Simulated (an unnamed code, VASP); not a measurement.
## Cross-check of PtSe2 between VASP and the unnamed code

Wanted: the spread between two codes on one cell, functional and k mesh. The start cell is built, not measured: As first built, before any earlier steps moved the atoms (in the runner's words): it takes the PtS2 structure with some of its atoms replaced by other elements, volume scaled by an estimate. The cell is taken from a series of VASP runs on this material, whose earlier steps may have relaxed, scaled or displaced it; both programs get it as it stands.

Calculated with the unnamed code; plane waves, with VASP 6.6.1 beside it; relaxation of cell and atoms at RPBE.

## 1. Starting point

It takes space group P-3m1 (No. 164, trigonal). Conventional cell: a = 3.779 Å, b = 3.779 Å, c = 7.445 Å, α = 90.00°, β = 90.00°, γ = 120.00°. Nearest to Pt lie 6 Se at 2.54 Å. Nearest to Se lie 3 Pt at 2.54 Å. As first built, before any earlier steps moved the atoms (in the runner's words): sites of the PtS2 structure (space group 164) filled with other elements, volume scaled by an estimate. Farther neighbours and most contacts between anions are not listed.

## 2. VASP: relaxation of cell and atoms, RPBE

The relaxed volume is the usual yardstick between codes: its relative difference is about their pressure difference at one cell divided by the bulk modulus.

Lines of VASP's logs that name or quote its potential files are left out.

Input file INCAR:

```
SYSTEM = PtSe2
PREC = Accurate
ENCUT = 400
EDIFF = 1E-06
NELM = 100
ISMEAR = 0
SIGMA = 0.05
LREAL = .FALSE.
ALGO = Normal
GGA = RP
NBANDS = 17
LORBIT = 11
LWAVE = .FALSE.
LCHARG = .FALSE.
IBRION = 2
NSW = 60
ISIF = 3
EDIFFG = -0.01
```

Input file POSCAR:

```
PtSe2
1.0
    3.7790759213      0.0000000000      0.0000000000
   -1.8895379607      3.2727755983      0.0000000000
    0.0000000000      0.0000000000      7.4447381518
Pt Se
1 2
Direct
    0.0000000000      0.0000000000      0.0000000000
    0.3333333300      0.6666666700      0.1755799953
    0.6666666700      0.3333333300      0.8244200047
```

Input file KPOINTS:

```
Automatic mesh
0
Gamma
6 6 3
0 0 0
```

PAW data sets: Pt and Se (PBE family, release 64).

On the command line:

```
$ mpirun -np 1 vasp_std
```

Some long numbers in the logs are rounded to 6 decimals here.

The log of the run:

```text
[banner, memory and clock lines left out]
running    1 mpi-ranks, on    1 nodes
 distrk:  each k-point on    1 cores,    1 groups
 distr:  one band on    1 cores,    1 groups

 POSCAR found type information on POSCAR PtSe
 POSCAR found :  2 types and       3 ions
|                                                                             |
|               ----> ADVICE to this user running VASP <----                  |
|                                                                             |
|     You enforced a specific xc type in the INCAR file but a different       |
|     [... a line on the potential file left out ...]
|     I HOPE YOU KNOW WHAT YOU ARE DOING!                                     |
|                                                                             |

 LDA part: xc-table for (Slater+PW92), standard interpolation
 POSCAR, INCAR and KPOINTS ok, starting setup
 FFT: planning ... GRIDC
 FFT: planning ... GRID_SOFT
 FFT: planning ... GRID
 WAVECAR not read
 entering main loop
       N       E                     dE             d eps       ncg     rms          rms(c)
DAV:   1     0.105105156746E+03    0.10511E+03   -0.81226E+03   586   0.866E+02
DAV:   2    -0.829091480097E+01   -0.11340E+03   -0.11012E+03   737   0.187E+02
DAV:   3    -0.138256875215E+02   -0.55348E+01   -0.55051E+01   738   0.446E+01
DAV:   4    -0.138816671836E+02   -0.55980E-01   -0.55960E-01   737   0.482E+00
DAV:   5    -0.138826430065E+02   -0.97582E-03   -0.97570E-03   760   0.600E-01    0.114E+01
DAV:   6    -0.133062338608E+02    0.57641E+00   -0.43197E+00   591   0.193E+01    0.667E+00
DAV:   7    -0.131055460254E+02    0.20069E+00   -0.88883E-01   595   0.922E+00    0.337E+00
DAV:   8    -0.130940858306E+02    0.11460E-01   -0.64084E-02   690   0.171E+00    0.741E-01
DAV:   9    -0.130910438396E+02    0.30420E-02   -0.11250E-02   678   0.103E+00    0.201E-01
DAV:  10    -0.130914225555E+02   -0.37872E-03   -0.26616E-03   680   0.301E-01    0.658E-02
DAV:  11    -0.130914306062E+02   -0.80507E-05   -0.90038E-05   679   0.825E-02    0.354E-02
DAV:  12    -0.130914325133E+02   -0.19072E-05   -0.46360E-05   630   0.526E-02    0.440E-03
DAV:  13    -0.130914331068E+02   -0.59348E-06   -0.37494E-06   709   0.126E-02
   1 F= -.13091433E+02 E0= -.13091433E+02  d E =-.130914E+02
[... from here on, the cycles between the ionic steps are left out ...]
   2 F= -.13091435E+02 E0= -.13091435E+02  d E =-.197058E-05
   3 F= -.13091443E+02 E0= -.13091443E+02  d E =-.102869E-04
   4 F= -.13091444E+02 E0= -.13091444E+02  d E =-.103949E-04
   5 F= -.13091441E+02 E0= -.13091441E+02  d E =-.754674E-05
   6 F= -.13091443E+02 E0= -.13091443E+02  d E =-.965320E-05
   7 F= -.13091443E+02 E0= -.13091443E+02  d E =-.996069E-05
   8 F= -.13091465E+02 E0= -.13091465E+02  d E =-.220712E-04
   9 F= -.13091528E+02 E0= -.13091528E+02  d E =-.846629E-04
 curvature:  -4.75 expect dE=-0.121E-03 dE for cont linesearch -0.622E-04
 ZBRENT: increasing intervall
 opt :   9.2164  next Energy=   -13.091642 (dE=-0.199E-03)
 bond charge predicted
       N       E                     dE             d eps       ncg     rms          rms(c)
DAV:   1    -0.130939722868E+02   -0.24443E-02   -0.94788E-02   586   0.201E+00    0.295E-01
DAV:   2    -0.130922336706E+02    0.17386E-02   -0.10575E-02   580   0.978E-01    0.143E-01
DAV:   3    -0.130918003797E+02    0.43329E-03   -0.75225E-04   628   0.282E-01    0.551E-02
DAV:   4    -0.130916540515E+02    0.14633E-03   -0.70287E-04   656   0.134E-01    0.272E-02
DAV:   5    -0.130916480045E+02    0.60470E-05   -0.24834E-05   623   0.345E-02    0.165E-02
DAV:   6    -0.130916412372E+02    0.67673E-05   -0.12170E-05   646   0.245E-02    0.418E-03
DAV:   7    -0.130916401031E+02    0.11342E-05   -0.12888E-06   549   0.936E-03    0.163E-03
DAV:   8    -0.130916398829E+02    0.22017E-06   -0.44925E-07   463   0.519E-03
  10 F= -.13091640E+02 E0= -.13091640E+02  d E =-.196815E-03
 curvature:  -8.72 expect dE=-0.202E-03 dE for cont linesearch -0.857E-04
 trial: gam=-0.01326 g(F)=  0.836E-05 g(S)=  0.148E-04 ort = 0.197E-04 (trialstep = 0.258E+01)
 search vector abs. value=  0.226E-04
 reached required accuracy - stopping structural energy minimisation
```

Parts of OUTCAR (step 2):

```text
ion  position               nearest neighbor table
   1  0.000  0.000  0.000-   2 2.54   3 2.54   3 2.54   2 2.54   3 2.54   2 2.54
   2  0.333  0.667  0.176-   1 2.54   1 2.54   1 2.54
   3  0.667  0.333  0.824-   1 2.54   1 2.54   1 2.54

  LATTYP: Found a hexagonal cell.
 ALAT       =     3.7790759213
 C/A-ratio  =     1.9699890415

 Subroutine GETGRP returns: Found 12 space group operations
 (whereof 12 operations were pure point group operations)

The static configuration has the point symmetry D_3d.

 Found     17 irreducible k-points:

   k-points           NKPTS =     17   k-points in BZ     NKDIM =     17   number of bands    NBANDS=     17

   dimension x,y,z NGX =    28 NGY =   28 NGZ =   50
   dimension x,y,z NGXF=    56 NGYF=   56 NGZF=  100

   ENCUT  =  400.0 eV  29.40 Ry    5.42 a.u.   6.16  6.16 12.14*2*pi/ulx,y,z

   NELECT =      22.0000    total number of electrons

 k-points in reciprocal lattice and weights: Automatic mesh
   0.00000000  0.00000000  0.00000000       0.009
   0.16666667  0.00000000  0.00000000       0.056
   0.33333333 -0.00000000  0.00000000       0.056
   0.50000000  0.00000000  0.00000000       0.028
   0.16666667  0.16666667  0.00000000       0.056
   0.33333333  0.16666667  0.00000000       0.111
   0.33333333  0.33333333  0.00000000       0.019
   0.00000000  0.00000000  0.33333333       0.019
   0.16666667  0.00000000  0.33333333       0.056
[...]
-0.16666667  0.50000000  0.33333333       0.111
   0.33333333  0.33333333  0.33333333       0.037

 average (electrostatic) potential at core
       1 -72.4451       2 -56.5185       3 -56.5185

 E-fermi :   1.9814

 k-point     1 :       0.0000    0.0000    0.0000
  band No.  band energies     occupation
    ...
      7      -1.0526      2.00000
      8       0.4399      2.00000
      9       1.3598      2.00000
     10       1.6039      2.00000
     11       1.6039      2.00000
     12       4.4892      0.00000
     13       4.4892      0.00000
     14       5.9750      0.00000
     15       7.2272      0.00000
     16       9.5868      0.00000
    ...

 k-point     2 :       0.1667    0.0000    0.0000
  band No.  band energies     occupation
    ...
      7      -1.2185      2.00000
      8      -0.2232      2.00000
      9       1.3978      2.00000
     10       1.5297      2.00000
     11       1.6754      2.00000
     12       3.3014      0.00000
     13       4.2063      0.00000
     14       7.0355      0.00000
     15       7.9207      0.00000
     16       9.0167      0.00000
    ...

 k-point     3 :       0.3333   -0.0000    0.0000
  band No.  band energies     occupation
    ...
      7      -1.1754      2.00000
      8      -0.5273      2.00000
      9       0.3493      2.00000
     10       0.7880      2.00000
     11       1.1215      2.00000
     12       3.4361      0.00000
     13       4.1789      0.00000
     14       6.7467      0.00000
     15       8.2682      0.00000
     16       9.3654      0.00000
    ...

  Total       -0.0195500     -0.0195500      0.0124314      0.0000000     -0.0000000     -0.0000000
  in kB       -0.3381683     -0.3381682      0.2150325      0.0000000     -0.0000000     -0.0000000
  external PRESSURE =      -0.1537680 kB  Pullay stress =       0.0000000 kB

  energy-cutoff  :      400.00
  volume of cell :       92.62
      direct lattice vectors                 reciprocal lattice vectors
     3.780539977 -0.000000000  0.000000000     0.264512479  0.152716358 -0.000000000
    -1.890269989  3.274043508 -0.000000000     0.000000000  0.305432716 -0.000000000
     0.000000000  0.000000000  7.483198664    -0.000000000  0.000000000  0.133632694

 POSITION                                       TOTAL-FORCE (eV/Angst)
 -----------------------------------------------------------------------------------
      3.78054     -0.00000      7.48320         0.000000      0.000000      0.000000
     -0.00000      2.18270      1.30697        -0.000000      0.000000     -0.009310
      1.89027      1.09135      6.17622         0.000000     -0.000000      0.009310
 -----------------------------------------------------------------------------------
    total drift:                                0.000000      0.000000      0.000000

  FREE ENERGIE OF THE ION-ELECTRON SYSTEM (eV)
  ---------------------------------------------------
  free  energy   TOTEN  =       -13.0916398829 eV

  energy  without entropy=      -13.0916398829  energy(sigma->0) =      -13.09163988

 reached required accuracy - stopping structural energy minimisation

 total charge
# of ion       s       p       d       tot
------------------------------------------
    1        0.661   0.661   7.972   9.294
    2        1.476   2.238   0.052   3.766
    3        1.476   2.238   0.052   3.766
--------------------------------------------------
tot          3.614   5.137   8.076  16.826

[... 3 further parts left out ...]
```

CONTCAR:

```
PtSe2
   1.00000000000000
     3.7805399773517481   -0.0000000000000220    0.0000000000000003
    -1.8902699887259125    3.2740435078566623   -0.0000000000000002
     0.0000000000000001    0.0000000000000000    7.4831986639691532
  Pt              Se
     1     2
Direct
     1.0000000000000000    0.0000000000000000    1.0000000000000000
     0.3333333300000021    0.6666666699999979    0.1746544516984830
     0.6666666699999979    0.3333333300000021    0.8253455483015170
```

The bonds form layers, held to each other by dispersion, which RPBE lacks, so the spacing between them is unreliable.

## Correction: LASPH was left off

The input of VASP's cell relaxation in step 2 doesn't set LASPH, which is off by default. Inside the PAW spheres, exchange and correlation then miss part of what the density's non-spherical shape contributes. That usually matters most for d and f shells, such as those of Pt, and VASP doesn't warn of it.

The rerun turns LASPH on. Its thresholds are tighter too, and the first input is also run with tightened thresholds, to tell their effect from the setting's. Changes to INCAR:

```diff
-EDIFF = 1E-06
+EDIFF = 1E-08
-NELM = 100
+NELM = 300
-NSW = 60
+NSW = 200
-EDIFFG = -0.01
+EDIFFG = -0.0035
+KPAR = 2
+LASPH = .TRUE.
```

KPAR shares the k points among the ranks. Started by `mpirun -np 2 vasp_std`, it ends with:

```text
DAV:   5    -0.131106706450E+02    0.51942E-07   -0.27809E-08   602   0.981E-04    0.345E-04
DAV:   6    -0.131106706196E+02    0.25384E-07   -0.80983E-09   506   0.534E-04    0.824E-05
DAV:   7    -0.131106706122E+02    0.74117E-08   -0.19715E-09   549   0.260E-04
  20 F= -.13110671E+02 E0= -.13110671E+02  d E =-.187745E-05
 trial-energy change:   -0.000002  1 .order   -0.000002   -0.000003   -0.000002
 step:   1.1329(harm=  1.1329)  dis= 0.00042  next Energy=   -13.110672 (dE=-0.324E-05)
 reached required accuracy - stopping structural energy minimisation
```

The runs of the test:

| run | LASPH | volume (Å³/atom) | lattice constant a (Å) | lattice constant c (Å) |
| --- | --- | --- | --- | --- |
| first run | off | 30.875 | 3.781 | 7.483 |
| tighter thresholds | off | 31.511 | 3.780 | 7.641 |
| rerun | on | 31.392 | 3.780 | 7.613 |

The first run was on 1 MPI rank of Intel Xeon 6975P-C (Granite Rapids), shared host. The new runs used another build of VASP 6.6.1, on 2 MPI ranks of AMD EPYC (Zen 3) in a virtual machine, shared host.

The volume goes from 30.875 to 31.392 Å³/atom (+1.7 %) and the lattice constant c goes from 7.483 to 7.613 Å (+1.7 %). The second row already has most of that change, so it comes mainly from how the first run was converged. These values supersede the first ones. Other numbers and conclusions above still rest on the first settings, and may be off too.

[end of part 1 of 2]

[Lines on the potential files, build, host, timing and source positions are cut from VASP's logs without a mark.]

[Logs are printed without paths, hosts, clocks, repeated set-up lines and the standing remarks that a program may print on its own settings, such as how far it seeks lower states.]

[Hosts, paths, dates, database ids (printed as entryN), source tags and the programs' standing remarks are cut or masked in the printed files.]
